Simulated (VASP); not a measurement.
Here is a VASP 6.6.1 calculation.

Contents of INCAR:

```
SYSTEM = CaF2
  PREC = Accurate
  ENCUT = 520
  EDIFF = 1E-6
  ISMEAR = -1
  SIGMA = 0.1
  LREAL = .False.
  LASPH = .True.
  NELM = 120
  ALGO = Normal
  ISIF = 2
  LWAVE = .False.
  LCHARG = .True.
  LDIPOL = .True.
  IDIPOL = 3
  DIPOL = 0.5 0.5 0.489
  GGA = PS
  LELF = .True.
  LVHAR = .True.
  LVACPOTAV = .True.
  NBANDS = 33
  GGA_COMPAT = .False.
  NELMDL = -8
```

KPOINTS

```
Automatic mesh
0
Gamma
  4 4 1
  0 0 0
```

Contents of POSCAR:

```
CaF2
1.0
    3.8622172388      0.0000000000      0.0000000000
    1.9311086194      3.3447782438      0.0000000000
    0.0000000000      0.0000000000     11.5186025480
Ca F
2 4
Direct
    0.0000000000      0.0000000000      0.2604482608
    0.3333333333      0.3333333333      0.5342216770
    0.3333333333      0.3333333333      0.3288916148
    0.0000000000      1.0000000000      0.4657783230
    0.6666666667      0.6666666667      0.6026650311
    0.3333333333      0.3333333333      0.7395517392
```

Potentials or basis: VASP PAW PBE potentials, release 64 (Ca_sv, F).

Launch:

```bash
$ cat potpaw_PBE.64/Ca_sv/POTCAR potpaw_PBE.64/F/POTCAR > POTCAR
$ mpirun -np 1 vasp_std > vasp.out
```

(1) Estimate the band gap on the k mesh.

(2) Estimate the largest force.

Results:

(1) zero (bands 24 and 25 overlap by 0.04 eV).

(2) 3.267 eV/Å.

Caveat: the k points lie up to 0.47 Å⁻¹ apart; the PAW data sets were made with another functional, which shifts forces and pressure a little.

Run time: the PBEsol single point behind this (6 atoms in its input) took 72 s of wall time on one MPI rank of Intel Xeon 8481C. The host was shared, so the time is rough.

Follow-up:

There is a warning in the output of the VASP run above:

```
The minimum charge density times volume of the cell along the axis
of the dipole correction is larger 1E-1, which could mean that your
workfunction is not accurate as there is no field free region in
your cell. Please consider either increasing the size of your cell
along the dipole correction (vacuum dimension) or perhaps
increasing the precision of your calculation.
```

The vacuum is too thin. The density hasn't died away where the dipole correction puts its step in the potential, so the correction isn't reliable.

The run was repeated with 8 Å more vacuum, the slab at the cell's centre, and this line in the INCAR, all else as before:

```
DIPOL = 0.5 0.5 0.5
```

The warning no longer appears.

|  | first run | second run |
| --- | --- | --- |
| dipole moment along the normal (e·Å) | 0.567 | 0.495 |
| energy per atom, σ → 0 (eV) | -4.7252 | -4.7377 |
| largest force on an atom (eV/Å) | 3.267 | 3.323 |

With the change the dipole moment falls by 0.072 e·Å and the energy per atom falls by 0.0125 eV. As far as this setting goes, the second run's values are the better ones. The other settings are as before, and weren't tested. A separate warning, that VASP found no points to average the vacuum level over, does appear in the second run's output, so the level should be checked against the potential.

Both runs used VASP 6.6.1, the later one in a build with local bug fixes that don't change this comparison. The second took 58 s on one core of an Intel Xeon 6975P-C, on a shared host.
